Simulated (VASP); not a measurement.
The system is PmTe.

```xyz
2
Lattice="3.7629 0.0000 0.0000 0.0000 3.7629 0.0000 0.0000 0.0000 3.7629" Properties=species:S:1:pos:R:3 pbc="T T T"
Pm    0.0000    0.0000    0.0000
Te    1.8815    1.8815    1.8815
```

The cell comes from a database or a generator and needn't be the stable form of this composition.

Alike in all runs: program VASP 6.6.1; functional LDA; potentials or basis VASP PAW PBE potentials, recommended, but 4f in the valence; cutoff 520 eV; k mesh 5 × 5 × 5; occupations gaussian, width 0.05 eV; hubbard terms Pm f U = 3 eV.

Only the start or the spin constraint differs. Which run ends lowest in energy?
A. collinear spin, random start of up to 2.09 μB
B. collinear spin, zero start
C. collinear spin, ferromagnetic start of up to 4 μB; fixed moment 3

A.

```tsv
start	energy over the lowest (meV/atom)	net moment (μB)	site or absolute moments (μB)	gap
collinear spin, ferromagnetic start of up to 4 μB; fixed moment 3	565.1	3.00	Pm +3.71; Te -0.14	-
collinear spin, zero start	2018.0	0.00	-	none (metal or under the smearing width)
collinear spin, random start of up to 2.09 μB	0.0	-4.87	Pm -4.58; Te +0.05	-
```

The spin-polarised runs without a constraint all converged, yet they end up to 2018 meV/atom apart: a converged run can sit in a state that isn't the lowest. Runs with fixed or held moments lie higher by the price of the constraint. A still lower state may exist.

Caveats: the magnetic or orbital state may not be the lowest; the PAW data sets were made with another functional, which shifts forces and pressure a little; the bands computed are all filled at some k points, so no gap is given (some runs).

Timing: 3 timed runs behind this (LDA+U single point; inputs of 2 atoms) took 41 to 46 s of wall time each, on one MPI rank of Intel Xeon Platinum 8375C (Ice Lake). Launch command: `mpirun -np 1 vasp_std > vasp.out`. The hosts were shared with other jobs.

A second look at the settings:

The output of one of the VASP runs behind these results (PmTe, LDA+U, 5×5×5 mesh) holds a warning:

```
Your highest band is occupied at some k-points! Unless you are
performing a calculation for an insulator or semiconductor, without
unoccupied bands, you have included TOO FEW BANDS!! Please increase
the parameter NBANDS in file INCAR to ensure that the highest band
is unoccupied at all k-points. It is always recommended to include
a few unoccupied bands to accelerate the convergence of
molecular-dynamics runs (even for insulators or semiconductors),
since the presence of unoccupied bands improves wavefunction
prediction and helps to suppress 'band-crossings'.
```

With 15 bands the highest one wasn't always empty. A run without an empty band can't tell whether further states should be occupied, and if they should, its results are off.

The run was repeated with this line in the INCAR, and nothing else changed:

```
NBANDS = 21
```

The warning no longer appears.

|  | first run | second run |
| --- | --- | --- |
| size of the cell's net moment (μB) | 4.87 | 4.87 |

Here the values hardly move, which could only be known by checking.

Both runs used VASP 6.6.1, the later one in a build with local bug fixes. The second took 32 s on one core of an Intel Xeon Platinum 8375C, on a shared host.
